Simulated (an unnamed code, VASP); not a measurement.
# Cross-check of GeS2 between VASP and the unnamed code, part 2 of 2

Aim: how closely do two programs agree when they are given the same cell, functional and k mesh? The cell is taken from a series of runs on this material, whose earlier steps may have relaxed, scaled, displaced or heated it; both programs get it as it stands.

VASP 6.6.1 and the unnamed code.

So far: The starting structure; VASP: zone-centre phonons, PBE, pair 1.

### 3. The unnamed code: zone-centre phonons, PBE, pair 1

Level of this step: the unnamed code beside VASP: Kohn-Sham DFT, plane waves, PBE (unnamed code).

The unnamed code runs on its PAW soft_1 files.

The same cell, functional, mesh and smearing now go to the unnamed code, which takes its cutoff from its data sets.

File input.yaml:

```yaml
crystal:
  lattice:
    - [3.4855835378, 0.0, 0.0]
    - [-1.7427917689, 3.0186038907, 0.0]
    - [0.0, 0.0, 30.0]
  atoms:
    - { symbol: Ge, position: [0.3333333333, 0.6666666667, 0.3333333333] }
    - { symbol: S, position: [0.6666666667, 0.3333333333, 0.3844403929] }
    - { symbol: S, position: [0.6666666667, 0.3333333333, 0.2822262737] }
  periodic: [true, true, false]
kpoints:
  mp_grid: { grid: [15, 15, 1] }
hamiltonian:
  xc: pbe
  pseudopotentials: { kind: paw, paw: { folder: soft_1 } }
scf:
  occupations: { method: methfessel_paxton, width: 0.2 }
output:
  eigenvalues: true
phonons:
  method: dfpt
```

Command:

```console
> dft run input.yaml --threads 4 --pin off --max-ram 16384MiB --backend cpu --events-out ev --progress --plain --runs-dir out
```

Numbers of over 12 decimals in the logs are rounded to 6 here.

Log:

```text
Engine: dft, aarch64-unknown-linux-gnu
Pseudopotentials: kind: paw
Pseudopotential: Ge, paw, valence charge 14, recommended cutoff 420 eV (normal), soft_1/Ge.paw
Pseudopotential: S, paw, valence charge 6, recommended cutoff 420 eV (normal), soft_1/S.paw
Functional definition: PBE
  parameter kappa = 0.804
  parameter beta = 0.066725
  exchange = pbe_x(kappa = kappa, mu = beta*pi^2/3)
  correlation = pbe_c(beta = beta)
Crystal: 3 atoms, lattice volume = 315.648 Å³
Basis set: ecut = 420 eV, 6167 PW (Γ), exchange–correlation on 48×48×432 points (8 copies of the dense FFT grid, shifted against one another)
Bands: 17, of which v1, the nominal top of the filled ones, is band 13 counted from 1 (12 counted from 0)
Symmetry: 12 space group operations
k-points: 64 of 225 (irreducible under 2 space group operations, time reversal used)
Non-local potential: Ge, projectors of the file, l = 0: 2, l = 1: 2, l = 2: 3, l = 3: 1
Non-local potential: S, projectors of the file, l = 0: 2, l = 1: 2, l = 2: 1
PAW form: soft (Blöchl's): semilocal exchange-correlation on the pseudo side does not see the compensation charge
PAW one-centre angular grid: Ge, 590 points (default); XC on 64 Gauss nodes
PAW one-centre angular grid: S, 110 points (default); XC on 64 Gauss nodes
Initial density: superposition of atomic densities (neutral atoms: chi_scale 0, normalization atom)
Initial wavefunctions: pseudopotential atomic-orbital guess
Functional: x = pbe(κ = 0.804, μ = 0.219515), c = pbe(β = 0.066725)
SCF iter   1: F=—  HF=-6098.984052 eV  |F-HF|=—  |Δ(HF+E_count)|=         —  Δρ=2.01e-2  dr2=1.66e0  ethr=3.10e-3  ⟨swp⟩=12.7  Hψ=9544  notcnv=0
preconditioner: auto → LDOS  [insulator: Δε(μ)=0.242 eV  Ē_g=9.455 eV  σ=0.200 eV  W_gap=0.82  n_scr=16 (ndim 8)  ℏωp=8.4 eV  f_vac=0.764  D(μ)=0.15/eV (n_scr^D=2)  ε∞_Penn≈1.8  β→1.0]
SCF iter   2: F=—  HF=-6099.774559 eV  |F-HF|=—  |Δ(HF+E_count)|=   7.91e-1  S|Δr|=    0.00e0  Δρ=2.35e-2  dr2=5.02e0  ethr=3.10e-3  ⟨swp⟩=5.2  Hψ=3749  notcnv=0  recentre
SCF iter   3: F=—  HF=-6098.582388 eV  |F-HF|=—  |Δ(HF+E_count)|=    1.19e0  S|Δr|=    0.00e0  Δρ=6.17e-3  dr2=1.24e-1  ethr=3.10e-3  ⟨swp⟩=4.5  Hψ=3577  notcnv=0
SCF iter   4: F=—  HF=-6098.562035 eV  |F-HF|=—  |Δ(HF+E_count)|=   2.04e-2  S|Δr|=    0.00e0  Δρ=6.16e-4  dr2=2.65e-3  ethr=4.79e-4  ⟨swp⟩=3.0  Hψ=2618  notcnv=0
SCF iter   5: F=—  HF=-6098.561644 eV  |F-HF|=—  |Δ(HF+E_count)|=   3.91e-4  S|Δr|=    0.00e0  Δρ=2.06e-4  dr2=7.79e-5  ethr=1.02e-5  ⟨swp⟩=2.6  Hψ=2130  notcnv=0
SCF iter   6: F=—  HF=-6098.561672 eV  |F-HF|=—  |Δ(HF+E_count)|=   2.84e-5  S|Δr|=    0.00e0  Δρ=6.26e-5  dr2=9.10e-6  ethr=3.00e-7  ⟨swp⟩=3.2  Hψ=2457  notcnv=0
SCF iter   7: F=—  HF=-6098.561685 eV  |F-HF|=—  |Δ(HF+E_count)|=   1.28e-5  S|Δr|=    0.00e0  Δρ=1.71e-5  dr2=9.67e-7  ethr=3.50e-8  ⟨swp⟩=3.1  Hψ=2343  notcnv=0
SCF iter   8: F=—  HF=-6098.561729 eV  |F-HF|=—  |Δ(HF+E_count)|=   4.38e-5  S|Δr|=    0.00e0  Δρ=5.52e-6  dr2=9.81e-8  ethr=3.72e-9  ⟨swp⟩=3.1  Hψ=1962  notcnv=0
SCF iter   9: F=—  HF=-6098.561729 eV  |F-HF|=—  |Δ(HF+E_count)|=   2.31e-7  S|Δr|=    0.00e0  Δρ=8.08e-7  dr2=2.38e-9  ethr=3.77e-10  ⟨swp⟩=3.1  Hψ=2414  notcnv=0
SCF iter  10: F=—  HF=-6098.561729 eV  |F-HF|=—  |Δ(HF+E_count)|=   1.07e-8  S|Δr|=    0.00e0  Δρ=9.32e-8  dr2=4.45e-11  ethr=9.16e-12  ⟨swp⟩=3.3  Hψ=2450  notcnv=0
SCF iter  11: F=-6098.561729 eV  HF=-6098.561729 eV  |F-HF|=4.09e-11  |Δ(HF+E_count)|=  9.61e-10  S|Δr|=    0.00e0  Δρ=1.78e-8  dr2=5.79e-13  ethr=1.00e-12  ⟨swp⟩=14.8  Hψ=9568  notcnv=0
SCF 1 converged in 11 iterations: F = -6098.561729 eV  dr2 = 5.79e-13
  greatest PAW one-centre occupation: 0.999 electrons in one spin orbital (limit 2), on the Ge atom at site 0 (counted from 0), in its partial waves of l = 2
DFPT response loops at Γ: preconditioner auto → none (partly filled bands, converged f_vac=0.767); β = 0.50; Broyden in place of MSR1
SCF converged after 11 iterations
Stability not checked: this state was not tested for a lower state beside it, because cold or Methfessel-Paxton smearing, or corrected tetrahedra, fill the levels in a way that the test cannot read (fill_not_monotonic; see scf.lower_state_search)
Free energy (F): -6098.561729 eV
Harris-Foulkes:  -6098.561729 eV  (|F-HF|=4.09e-11)
Internal energy: -6098.568290 eV  (E = F + TS)
E sigma→0 (E₀):  -6098.563369 eV
Entropy (-TS):   0.006561 eV (2.187 meV/atom)
Fermi energy:    -6.220194 eV
--- Per-component energies (eV) ---
  E_band       = -500.250262
  E_kinetic    = 299.090341
  E_local      = -38319.030911  (includes V_loc(G=0)·N_el)
  E_nonlocal   = 288.859363
  E_hartree    = 18886.013080
  E_xc         = -245.864879
  E_vxc        = -225.857664  (∫ρ·V_xc dr)
  E_paw        = -3233.009851  (= ΣΔE_a)
  E_vpaw       = -315.337521  (= ΣTr[D̂ρ^β])
  E_aug_tail   = 0.000013  (compensation charges beyond the density's cutoff)
  E_ewald      = 16225.374554
  E_smearing   = 0.006561  (= −TS)
  E_closure    = -0.000000  (closes the sum)
  Σ components = -6098.561729   (vs F -6098.561729, Δ=0.00e0)
--- Band table (eV; the first three rows and the last of 64) ---
  k-point 0: bands = [... 9 lower, -7.2760, -7.2760, -6.1450, -6.1450, -5.6237, -2.1429, -2.1429, -1.7580]
  k-point 1: bands = [... 9 lower, -7.7958, -7.3749, -6.4195, -6.1892, -5.2579, -2.2792, -2.0218, -1.5243]
  k-point 2: bands = [... 9 lower, -7.8708, -7.6296, -6.9902, -6.3099, -4.8709, -2.4936, -1.7248, -1.0710]
  k-point 63: bands = [... 9 lower, -10.0773, -9.8996, -7.9086, -6.5965, -5.1957, -2.7687, -0.9754, -0.5419]
--- Phonons (Γ-DFPT): 4 representative perturbations + reference, on 64 of 225 k-points (Σ response iterations 16) ---
  k mesh reduced under 2 symmetry operations, with k and −k counted as one. Each operation leaves every solved perturbation unchanged. A smaller set is not used because it would not reduce the number of displacements times k-points to solve
  ASR residual: 3.678e-5 → 0.000e0 eV/Å²; symmetrization residual: 1.331e-5 eV/Å²
  ASR residual per site (eV/Å²): 3.68e-5 2.33e-5 2.33e-5
  Γ frequencies (cm⁻¹): -215.76 -215.76 0.00 0.00 0.00 154.57 154.57 318.22 356.88
  non-analytic LO–TO correction: not included (Born effective charges unavailable; polar crystals: no LO–TO splitting at Γ)
```

Wall time 52 s (4 threads of Arm Neoverse V1, shared host); peak memory 1.5 GiB.

### 4. Comparison

Known differences besides the potentials themselves: the unnamed code cuts the interaction across the vacuum, VASP repeats the sheet with a dipole correction (LDIPOL); the cutoff is 420 eV in the unnamed code and 500 eV in VASP. Total energies have different zeros and are not compared.

Compared:

| quantity | unnamed code | VASP | difference |
| --- | --- | --- | --- |
| frequency 3 of the sorted lists (cm⁻¹) | 0.0 | -125.3 | +125.3 |

That frequency is where the two lists differ most. Here are all the zone-centre modes by rising frequency (cm⁻¹; imaginary ones negative). Three are rigid translations and should lie at zero:

| program | modes |
| --- | --- |
| unnamed code | -215.8, -215.8, 0.0, 0.0, 0.0, 154.6, 154.6, 318.2, 356.9 |
| VASP | -217.3, -217.3, -125.3, -1.0, -1.0, 151.8, 151.8, 340.0, 357.7 |

Not compared: the zone-centre modes one by one (VASP has an acoustic mode far from zero). Where the cell holds vacuum, a pressure given here is an average over it and none of the material.

### 5. The unnamed code: zone-centre phonons, PBE, pair 2

Second derivatives magnify differences that forces hide, and they need a tight electronic threshold.

The cell is taken from a series of runs on this material, whose earlier steps may have relaxed, scaled, displaced or heated it; both programs get it as it stands.

input.yaml, the sections that differ from step 3:

```yaml
crystal:
  lattice:
    - [3.5194241546, 0.0, 0.0]
    - [-1.7597120773, 3.0479107246, 0.0]
    - [0.0, 0.0, 30.0]
  atoms:
    - { symbol: Ge, position: [0.3333333333, 0.6666666667, 0.3333333333] }
    - { symbol: S, position: [0.6666666667, 0.3333333333, 0.3843965071] }
    - { symbol: S, position: [0.6666666667, 0.3333333333, 0.2822701596] }
  periodic: [true, true, false]
# kpoints, hamiltonian, scf, output, phonons: as in step 3
```

Log:

```text
[...]
Crystal: 3 atoms, lattice volume = 321.807 Å³
Basis set: ecut = 420 eV, 6239 PW (Γ), exchange–correlation on 48×48×432 points (8 copies of the dense FFT grid, shifted against one another)
Bands: 17, of which v1, the nominal top of the filled ones, is band 13 counted from 1 (12 counted from 0)
Symmetry: 12 space group operations
k-points: 64 of 225 (irreducible under 2 space group operations, time reversal used)
[...]
k-point 2: bands = [... 9 lower, -7.8256, -7.6923, -7.0049, -6.3716, -5.0293, -2.5883, -1.8513, -1.2467]
  k-point 63: bands = [... 9 lower, -10.0145, -9.8609, -7.8929, -6.5747, -5.2593, -2.7825, -1.1062, -0.6463]
[...]
ASR residual: 2.478e-5 → 0.000e0 eV/Å²; symmetrization residual: 1.012e-5 eV/Å²
  ASR residual per site (eV/Å²): 8.06e-6 2.48e-5 2.48e-5
  Γ frequencies (cm⁻¹): -219.71 -219.71 0.00 0.00 0.00 148.66 148.66 315.48 344.65
[...]
[key lines of the parts left out:]
SCF converged after 11 iterations
Free energy (F): -6098.513915 eV
Fermi energy:    -6.262243 eV
```

Elapsed: 58 s, on 4 threads of Arm Neoverse V1, shared host; peak memory 1.5 GiB.

### 6. VASP: zone-centre phonons, PBE, pair 2

The same cell, functional, mesh and smearing now go to VASP, with its own data sets.

File INCAR:

```
SYSTEM = GeS2
PREC = Accurate
ENCUT = 500
EDIFF = 1E-08
NELM = 120
ISMEAR = 1
SIGMA = 0.2
LREAL = .FALSE.
ALGO = Normal
GGA = PE
NBANDS = 19
LORBIT = 11
LWAVE = .FALSE.
LCHARG = .FALSE.
ISIF = 2
LDIPOL = .TRUE.
IDIPOL = 3
DIPOL = 0.5 0.5 0.333
LVHAR = .TRUE.
IBRION = 8
LASPH = .TRUE.
GGA_COMPAT = .FALSE.
NELMDL = -8
KPAR = 2
```

File POSCAR:

```
GeS2
1.0
    3.5194241546      0.0000000000      0.0000000000
   -1.7597120773      3.0479107246      0.0000000000
    0.0000000000      0.0000000000     30.0000000000
Ge S
1 2
Direct
    0.3333333333      0.6666666667      0.3333333333
    0.6666666667      0.3333333333      0.3843965071
    0.6666666667      0.3333333333      0.2822701596
```

File KPOINTS:

```
Automatic mesh
0
Gamma
15 15 1
0 0 0
```

Potentials, in the order of the species: Ge_d and S (PBE family, release 64).

Command:

```console
> mpirun -np 2 vasp_std
```

Log:

```text
[... set-up lines as in an earlier step ...]
 entering main loop
       N       E                     dE             d eps       ncg     rms          rms(c)
DAV:   1     0.189822462479E+03    0.18982E+03   -0.10788E+04  1122   0.120E+03
DAV:   2     0.156517014507E+02   -0.17417E+03   -0.16854E+03  1352   0.242E+02
DAV:   3    -0.116659033045E+02   -0.27318E+02   -0.27145E+02  1411   0.111E+02
DAV:   4    -0.125504632707E+02   -0.88456E+00   -0.88163E+00  1411   0.258E+01
[...]
DAV:  25    -0.121390740691E+02   -0.53327E-07   -0.43990E-10  1076   0.113E-04    0.336E-05
DAV:  26    -0.121390740949E+02   -0.25805E-07   -0.12069E-10  1002   0.894E-05    0.111E-05
DAV:  27    -0.121390740994E+02   -0.45097E-08    0.31125E-10   863   0.473E-05
   1 F= -.12139074E+02 E0= -.12141037E+02  d E =0.588885E-02
 Linear response reoptimize wavefunctions to high precision
DAV:   1    -0.121390741051E+02   -0.56548E-08    0.32089E-10  1057   0.391E-05
DAV:   2    -0.121390741051E+02   -0.16371E-10    0.34708E-10   699   0.211E-05
 Linear response DOF=           4
 Linear response progress:
[...]
RMM:  11    -0.993091728280E-01   -0.18153E-06   -0.26650E-08  9421   0.390E-05    0.156E-05
RMM:  12    -0.993093264953E-01   -0.15367E-06    0.35544E-08  8790   0.199E-05    0.517E-06
RMM:  13    -0.993093233483E-01    0.31470E-08    0.36989E-08  9195   0.604E-06    0.101E-06
 first order change of Fermi-energy  -0.20072E-04
 force on displaced ion       2 direction 1 :   2.220  -0.000   0.000
 Linear response progress:
  Degree of freedom:   4/  4
       N       E                     dE             d eps       ncg     rms          rms(c)
RMM:   1    -0.169185015010E+00   -0.16919E+00   -0.12491E-01  2343   0.208E+00
RMM:   2    -0.138688606702E+00    0.30496E-01   -0.17514E-02  2100   0.689E-01    0.299E-01
RMM:   3    -0.137625873606E+00    0.10627E-02   -0.10924E-02  2057   0.343E-01    0.249E-01
RMM:   4    -0.135060065518E+00    0.25658E-02   -0.15288E-03  1989   0.168E-01    0.655E-02
[...]
RMM:  23    -0.135596015880E+00   -0.71763E-07   -0.54740E-09  2063   0.474E-06    0.291E-07
RMM:  24    -0.135596032246E+00   -0.16366E-07   -0.56861E-09  1864   0.303E-06    0.190E-07
RMM:  25    -0.135596038298E+00   -0.60521E-08   -0.38989E-09  1805   0.284E-06    0.688E-08
 first order change of Fermi-energy  -0.27778E+00
 force on displaced ion       2 direction 3 :  -0.000   0.000 -12.551
 Linear response finished
```

Parts of OUTCAR (step 6):

```text
  Total       -2.8102945     -2.8102945     -0.0584469      0.0000000     -0.0000000      0.0000000
  in kB      -13.9915975    -13.9915975     -0.2909893      0.0000000     -0.0000000      0.0000000
  external PRESSURE =      -9.4247281 kB  Pullay stress =       0.0000000 kB

 POSITION                                       TOTAL-FORCE (eV/Angst)
 -----------------------------------------------------------------------------------
     -0.00000      2.03194     10.00000        -0.000000     -0.000000      0.000000
      1.75971      1.01597     11.53190         0.000000      0.000000     -0.008594
      1.75971      1.01597      8.46810         0.000000     -0.000000      0.008594
 -----------------------------------------------------------------------------------
    total drift:                               -0.000002      0.000001      0.000117

[... 1 part as in an earlier step ...]

[... 1 further part left out ...]
```

### 7. Side by side

The two programs side by side:

| quantity | unnamed code | VASP | difference |
| --- | --- | --- | --- |
| frequency 3 of the sorted lists (cm⁻¹) | 0.0 | -123.9 | +123.9 |

That frequency is where the two lists differ most. Here are all the zone-centre modes by rising frequency (cm⁻¹; imaginary ones negative). Three are rigid translations and should lie at zero:

| program | modes |
| --- | --- |
| unnamed code | -219.7, -219.7, 0.0, 0.0, 0.0, 148.7, 148.7, 315.5, 344.6 |
| VASP | -221.5, -221.5, -123.9, -0.7, -0.7, 146.0, 146.0, 337.0, 345.0 |

Not compared: the zone-centre modes one by one (VASP has an acoustic mode far from zero). Where the cell holds vacuum, a pressure given here is an average over it and none of the material.

### 8. Summary of results

| Item | Value |
| --- | --- |
| difference in frequency 3 of the sorted lists (zone-centre phonons, PBE, pair 1) | 125 cm⁻¹ |
| difference in frequency 3 of the sorted lists (zone-centre phonons, PBE, pair 2) | 124 cm⁻¹ |

In words: The difference in frequency 3 of the sorted lists is 125 cm⁻¹ (zone-centre phonons, PBE, pair 1). What causes the difference of the zone-centre phonons, PBE, pair 1 pair stays open here. What causes the difference of the zone-centre phonons, PBE, pair 2 pair stays open here. How closely two codes agree says nothing of how well the functional describes the real material.

### A fault in the set-up: the dipole correction in a response run

The input of VASP's phonon run in step 6 combines linear response (IBRION = 8) with the dipole correction (LDIPOL). VASP doesn't warn of that, but in this version the combination can spoil the modes that move atoms along the normal. The modes show it: a free slab can be moved in any direction at no cost, so three of them must be zero, yet only two lie within 10 cm⁻¹ of zero.

The rerun leaves the dipole correction out. Changes to INCAR:

```diff
-LDIPOL = .TRUE.
-IDIPOL = 3
-DIPOL = 0.5 0.5 0.333
-LVHAR = .TRUE.
-KPAR = 2
+KPAR = 8
```

KPAR shares the k points among the ranks. The runs side by side:

| run | LDIPOL |
| --- | --- |
| first run | on |
| rerun | off |
| finite displacements | on |

The modes in cm⁻¹, with imaginary ones negative and each column sorted, so that a row need not be the same vibration throughout:

| no. | first run | rerun | finite displacements | unnamed code, unchanged |
| --- | --- | --- | --- | --- |
| 1 | -221.5 | -221.5 | -221.6 | -219.7 |
| 2 | -221.5 | -221.5 | -221.6 | -219.7 |
| 3 | -123.9 | -0.7 | -0.3 | 0.0 |
| 4 | -0.7 | -0.7 | -0.3 | 0.0 |
| 5 | -0.7 | -0.4 | -0.2 | 0.0 |
| 6 | 146.0 | 146.0 | 146.3 | 148.7 |
| 7 | 146.0 | 146.0 | 146.3 | 148.7 |
| 8 | 337.0 | 314.7 | 315.1 | 315.5 |
| 9 | 345.0 | 344.9 | 345.0 | 344.6 |

Finite displacements (IBRION = 6) are an independent check, and do work with the dipole correction. Row by row, the rerun and that check differ by at most 0.4 cm⁻¹. The first run was on 2 MPI ranks of Intel Xeon Platinum 8488C (Sapphire Rapids), shared host. The new runs used another build of VASP 6.6.1, on 8 MPI ranks of AMD EPYC (Zen 4) in a virtual machine, shared host.

Other runs of this study shared this setting, and were rerun too (modes are numbered from the lowest):

| run | quantity | first | rerun |
| --- | --- | --- | --- |
| PBE phonon run, first cell vector 3.486 Å | mode 3 (cm⁻¹) | -125.3 | -1.0 |
|  | mode 8 (cm⁻¹) | 340.0 | 317.4 |

Row by row, the first run and the rerun differ most at no. 3 (-123.9 against -0.7 cm⁻¹) and no. 8 (337.0 against 314.7 cm⁻¹). Row by row, the rerun and the unnamed code differ by at most 2.7 cm⁻¹. The new values replace the first ones. The other numbers above are still those of the first settings.

[Lines on the potential files, build, host, timing and source positions are cut from VASP's logs without a mark.]

[Logs are printed without paths, hosts, clocks, repeated set-up lines and the standing remarks that a program may print on its own settings, such as how far it seeks lower states.]

[Hosts, paths, dates, database ids (printed as entryN), source tags and the programs' standing remarks are cut or masked in the printed files.]

[VASP runs that did not converge can be left out without a line of their own.]
